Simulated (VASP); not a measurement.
The system is Si5Ge.

```
Si Ge
1.0
     2.67057    0.00000    0.00000
    -1.33528    2.31278    0.00000
     0.00000    0.00000   15.40781
Si Ge
5 1
Direct
  0.33333 0.66667 0.84622
  0.33333 0.66667 0.15378
  0.66667 0.33333 0.00000
  0.66667 0.33333 0.31840
  0.66667 0.33333 0.68160
  0.33333 0.66667 0.50000
```

* Program: VASP 6.6.1
* Task: relaxation of cell and atoms
* Functional: PBE
* Potentials or basis: VASP PAW PBE potentials, release 64 (Si, Ge_d)
* Cutoff: 600 eV
* k mesh: 18 × 18 × 4
* Occupations: gaussian, width 0.1 eV
* Spin: no spin polarisation

At the start: pressure -0.9 GPa; volume 15.86 Å³/atom.

Question: Where does the relaxation end?

Answer: Over 14 steps the energy falls by 44.9 meV/atom and the volume is 15.39 Å³/atom (-3.0 %); space group P-6m2 (No. 187, to 0.1 Å) before and after.

Step by step:
| step | energy change (eV) | largest force (eV/Å) | pressure (GPa) | volume (Å³) |
| --- | --- | --- | --- | --- |
| 1 | 0.0000 | 0.1626 | -0.88 | 95.17 |
| 2 | -0.1253 | 0.1576 | -0.66 | 93.91 |
| 3 | -0.2196 | 0.2138 | -0.12 | 92.29 |
| 4 | -0.1599 | 0.1907 | 3.93 | 88.57 |
| 5 | -0.2232 | 0.2639 | 2.03 | 90.24 |
| 6 | -0.2531 | 0.2467 | 0.91 | 91.29 |
| 7 | -0.2531 | 0.2545 | 1.03 | 91.16 |
| 8 | -0.2626 | 0.1427 | -0.42 | 92.75 |
| 9 | -0.2627 | 0.1524 | -0.30 | 92.61 |
| 10 | -0.2687 | 0.0625 | -0.24 | 92.53 |
| 11 | -0.2691 | 0.0347 | -0.20 | 92.51 |
| 12 | -0.2696 | 0.0105 | 0.16 | 92.12 |
| 13 | -0.2696 | 0.0133 | 0.08 | 92.20 |
| 14 | -0.2697 | 0.0084 | -0.01 | 92.31 |

Final structure:
```
CELL_PARAMETERS angstrom
2.76150 0.00000 0.00000
-1.38075 2.39153 0.00000
0.00000 0.00000 13.97763
ATOMIC_POSITIONS crystal
Si 0.33333 0.66667 0.84182
Si 0.33333 0.66667 0.15818
Si 0.66667 0.33333 0.00000
Si 0.66667 0.33333 0.31555
Si 0.66667 0.33333 0.68445
Ge 0.33333 0.66667 0.50000
```

Caveat: the highest band isn't always empty, so the run may have too few bands.

Cost: the PBE cell relaxation behind this (6 atoms in its input) took 88 min on one MPI rank of Intel Xeon 8259CL. Command: `mpirun -np 1 vasp_std > vasp.out`. The host was shared with other jobs, which can slow a run.

Follow-up:

The output of the VASP run above holds a warning:

```
Your highest band is occupied at some k-points! Unless you are
performing a calculation for an insulator or semiconductor, without
unoccupied bands, you have included TOO FEW BANDS!! Please increase
the parameter NBANDS in file INCAR to ensure that the highest band
is unoccupied at all k-points. It is always recommended to include
a few unoccupied bands to accelerate the convergence of
molecular-dynamics runs (even for insulators or semiconductors),
since the presence of unoccupied bands improves wavefunction
prediction and helps to suppress 'band-crossings'.
```

With 21 bands the highest one wasn't always empty. A run without an empty band can't tell whether further states should be occupied, and if they should, its results are off.

The run was repeated with this line in the INCAR, all else as before:

```
NBANDS = 30
```

The warning no longer appears.

|  | first run | second run |
| --- | --- | --- |
| energy per atom, σ → 0 (eV) | -4.7578 | -4.7637 |
| relaxed volume per atom (Å³) | 15.39 | 15.36 |
| relaxed length of the first cell vector (Å) | 2.762 | 2.761 |
| relaxed length of the third cell vector (Å) | 13.978 | 13.960 |

With the change the energy per atom falls by 0.0059 eV. As far as this setting goes, the second run's values are the better ones. But the second run ends far from its input cell, whose plane waves it kept, so it should be relaxed again from there. The other settings and the input cell are as before, and weren't tested.

Both runs used VASP 6.6.1, the later one in a build with local bug fixes that don't change this comparison. The second took 41 min on one core of an Intel Xeon 6975P-C, on a shared host.
